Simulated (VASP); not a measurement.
Al8H: relaxation of the atoms with PBE

Al8H, a slab with vacuum:

```
Al H
1.0
     2.85354    0.00000    0.00000
    -1.42677    2.47124    0.00000
     0.00000    0.00000   31.97493
Al H
8 1
Cartesian
  0.0000 1.6475 4.0000
  0.0000 0.0000 6.3454
  1.4268 0.8237 8.6907
  0.0000 0.0000 11.0361
  0.0000 1.6475 13.3630
  0.0000 0.0000 15.7208
  1.4268 0.8237 18.0791
  0.0000 0.0000 20.4749
  -0.4756 1.6475 21.2510
```

```yaml
Program: VASP 6.6.1
Task: relaxation of the atoms
Functional: PBE
Potentials_or_basis: VASP PAW PBE potentials, release 64 (Al, H)
Cutoff: 520 eV
k_mesh: 9 × 9 × 1
Occupations: gaussian, width 0.1 eV
Spin: no spin polarisation
Dipole_correction: yes
Atoms_held_fixed_from_0: "[0, 1, 2, 3, 4, 5, 6]"
Further_INCAR_settings: ALGO = Fast; EDIFF = 1e-06; IBRION = 2; EDIFFG = -0.025; NSW = 50
Atoms_held_along_some_axes_from_0: atom 8 along a and b
```

* Energy gained by relaxing: 48.5 meV/atom
* Ionic steps: 12

Step by step:
| step | energy change (eV) | largest force on free atoms (eV/Å) | pressure (GPa) |
| --- | --- | --- | --- |
| 1 | 0.0000 | 3.2387 | 0.66 |
| 2 | -0.4018 | 0.5894 | -0.08 |
| 3 | -0.4278 | 0.2377 | -0.24 |
| 4 | -0.4293 | 0.1209 | -0.22 |
| 5 | -0.4293 | 0.1008 | -0.21 |
| 6 | -0.4301 | 0.1010 | -0.23 |
| 7 | -0.4323 | 0.1003 | -0.27 |
| 8 | -0.4349 | 0.0993 | -0.35 |
| 9 | -0.4338 | 0.1849 | -0.49 |
| 10 | -0.4354 | 0.1101 | -0.41 |
| 11 | -0.4366 | 0.0315 | -0.45 |
| 12 | -0.4367 | 0.0067 | -0.47 |

Final structure:
```yaml
crystal:
  lattice:
    - [2.85354, 0.00000, 0.00000]
    - [-1.42677, 2.47124, 0.00000]
    - [0.00000, 0.00000, 31.97493]
  atoms:
    - { symbol: Al, position: [0.33333, 0.66667, 0.12510] }
    - { symbol: Al, position: [0.00000, 0.00000, 0.19845] }
    - { symbol: Al, position: [0.66667, 0.33333, 0.27180] }
    - { symbol: Al, position: [0.00000, 0.00000, 0.34515] }
    - { symbol: Al, position: [0.33333, 0.66667, 0.41792] }
    - { symbol: Al, position: [0.00000, 0.00000, 0.49166] }
    - { symbol: Al, position: [0.66667, 0.33333, 0.56541] }
    - { symbol: Al, position: [0.97283, 0.04429, 0.63781] }
    - { symbol: H, position: [0.16667, 0.66667, 0.67176] }
```

Levels at points of the mesh, in eV from the Fermi level:
| k point | band 10 | band 11 | band 12 | band 13 | band 14 | band 15 |
| --- | --- | --- | --- | --- | --- | --- |
| (0.00, 0.00, 0.00) | -2.84 | -1.17 | 0.55 | 2.17 | 3.36 | 3.82 |

It took 48 min on 1 thread of Oxide Virtual Turin-like Processor (shared host), peak memory 0.43 GiB.

Caveat: the highest band isn't always empty, so the run may have too few bands.

A second look at the settings:

There is a warning in the output of the VASP run above:

```
Your highest band is occupied at some k-points! Unless you are
performing a calculation for an insulator or semiconductor, without
unoccupied bands, you have included TOO FEW BANDS!! Please increase
the parameter NBANDS in file INCAR to ensure that the highest band
is unoccupied at all k-points. It is always recommended to include
a few unoccupied bands to accelerate the convergence of
molecular-dynamics runs (even for insulators or semiconductors),
since the presence of unoccupied bands improves wavefunction
prediction and helps to suppress 'band-crossings'.
```

With 17 bands the highest one wasn't always empty. A run without an empty band can't tell whether further states should be occupied, and if they should, its results are off.

The run was repeated with this line in the INCAR, and nothing else changed:

```
NBANDS = 24
```

The warning no longer appears.

|  | first run | second run |
| --- | --- | --- |
| pressure (GPa) | -0.47 | -0.44 |

Here the changes are small in absolute terms, which could only be known by checking.

Both runs used VASP 6.6.1, the later one in a build with local bug fixes. The second took 31 min on one core of an Intel Xeon Platinum 8259CL, on a shared host.

The run was launched with:

```sh
cat potpaw_PBE.64/Al/POTCAR potpaw_PBE.64/H/POTCAR > POTCAR
mpirun -np 1 vasp_std > vasp.out
```
